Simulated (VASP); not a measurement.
Crystal: Al2P3.

```
Al P
1.0
     3.75503    0.00000    0.00000
     0.00000    3.75503    0.00000
     0.00000    0.00000    6.34106
Al P
2 3
Cartesian
  0.0000 0.0000 4.9010
  0.0000 0.0000 1.4400
  1.8775 1.8775 4.7878
  1.8775 1.8775 1.5532
  1.8775 1.8775 3.1705
```

* Program: VASP 6.6.1
* Task: relaxation of cell and atoms
* Functional: PBE
* Potentials or basis: VASP PAW PBE potentials, release 64 (Al, P)
* Cutoff: 600 eV
* k mesh: 4 × 4 × 4
* Occupations: gaussian, width 0.1 eV
* Spin: no spin polarisation

At the start: pressure 43.6 GPa; volume 17.88 Å³/atom.

Q: How do energy, volume and symmetry change on relaxing?

A: Over 34 steps the energy falls by 1745.5 meV/atom and the volume is 16.56 Å³/atom (-7.4 %); space group P4/mmm (No. 123, to 0.05 Å).

The path:
```
step  energy change (eV)  largest force (eV/Å)  pressure (GPa)  volume (Å³)
   1              0.0000               22.7662           43.57        89.41
   2              1.3996               31.3994            9.97       152.56
   3             -6.5714                1.6525          -10.92       114.20
   4             -6.6983                1.5097          -11.00       112.75
   5             -7.6509                0.7093           -8.44       101.07
   6             -7.7065                0.7529           -3.65        95.24
   7             -7.7630                0.2569           -6.40        97.97
   8             -7.7654                0.2432           -6.06        97.55
   9             -8.1519                0.5291           -2.36        89.49
  10             -8.2438                0.7146            1.94        84.60
  11             -8.3163                0.6739            1.02        85.12
  12             -8.3214                0.6582            0.87        85.25
  13             -8.3812                0.5790           -0.99        86.56
  14             -8.4207                0.4281           -3.64        88.80
  15             -8.4516                0.3986           -3.37        88.27
  16             -8.5228                0.2750           -2.40        86.67
  17             -8.5283                0.1907            0.33        83.54
  18             -8.5524                0.1716           -1.31        85.22
  19             -8.6011                0.1467           -0.27        83.93
  20             -8.6443                0.2212            2.20        81.67
  21             -8.5541                0.4749            8.25        77.13
  22             -8.6473                0.2242            3.12        80.88
  23             -8.6934                0.2422            1.62        82.07
  24             -8.6064                0.0339           -2.32        85.48
  25             -8.7111                0.1825           -0.10        83.33
  26             -8.7147                0.2003            0.44        82.91
  27             -8.7147                0.1987            0.39        82.95
  28             -8.7211                0.1139           -0.21        83.43
  29             -8.7212                0.1019           -0.28        83.49
  30             -8.7234                0.0791           -0.17        83.31
  31             -8.7269                0.0482            0.21        82.78
  32             -8.7270                0.0414            0.31        82.64
  33             -8.7269                0.0187           -0.24        83.03
  34             -8.7277                0.0258            0.04        82.82
```

Final structure:
```yaml
crystal:
  lattice:
    - [3.34041, 0.00000, 0.00000]
    - [0.00000, 3.34041, 0.00000]
    - [0.00000, 0.00000, 7.42264]
  atoms:
    - { symbol: Al, position: [0.00000, 0.00000, 0.69742] }
    - { symbol: Al, position: [0.00000, 0.00000, 0.30258] }
    - { symbol: P, position: [0.50000, 0.50000, 0.84120] }
    - { symbol: P, position: [0.50000, 0.50000, 0.15880] }
    - { symbol: P, position: [0.50000, 0.50000, 0.50000] }
```

Caveat: the k points lie up to 0.47 Å⁻¹ apart in the final cell.

Time and hardware: the PBE cell relaxation behind this (5 atoms in its input) took 5.8 min (wall time) on one MPI rank of Intel Xeon 6975P-C (Granite Rapids). Launch command: `mpirun -np 1 vasp_std > vasp.out`. The host was shared with other jobs, which can slow a run.

A second look at the settings:

The output of the VASP run above holds a warning:

```
Your highest band is occupied at some k-points! Unless you are
performing a calculation for an insulator or semiconductor, without
unoccupied bands, you have included TOO FEW BANDS!! Please increase
the parameter NBANDS in file INCAR to ensure that the highest band
is unoccupied at all k-points. It is always recommended to include
a few unoccupied bands to accelerate the convergence of
molecular-dynamics runs (even for insulators or semiconductors),
since the presence of unoccupied bands improves wavefunction
prediction and helps to suppress 'band-crossings'.
```

With 14 bands the highest one wasn't always empty. A run without an empty band can't tell whether further states should be occupied, and if they should, its results are off.

So the calculation was run again with this line in the INCAR, and nothing else changed:

```
NBANDS = 20
```

The warning no longer appears.

|  | first run | second run |
| --- | --- | --- |
| relaxed volume per atom (Å³) | 16.56 | 16.56 |
| relaxed length of the first cell vector (Å) | 3.340 | 3.340 |
| relaxed length of the third cell vector (Å) | 7.423 | 7.423 |

Here the values hardly move, which could only be known by checking.

Both runs used VASP 6.6.1, the later one in a build with local bug fixes. The second took 6.3 min on one core of an Intel Xeon 6975P-C, on a shared host.
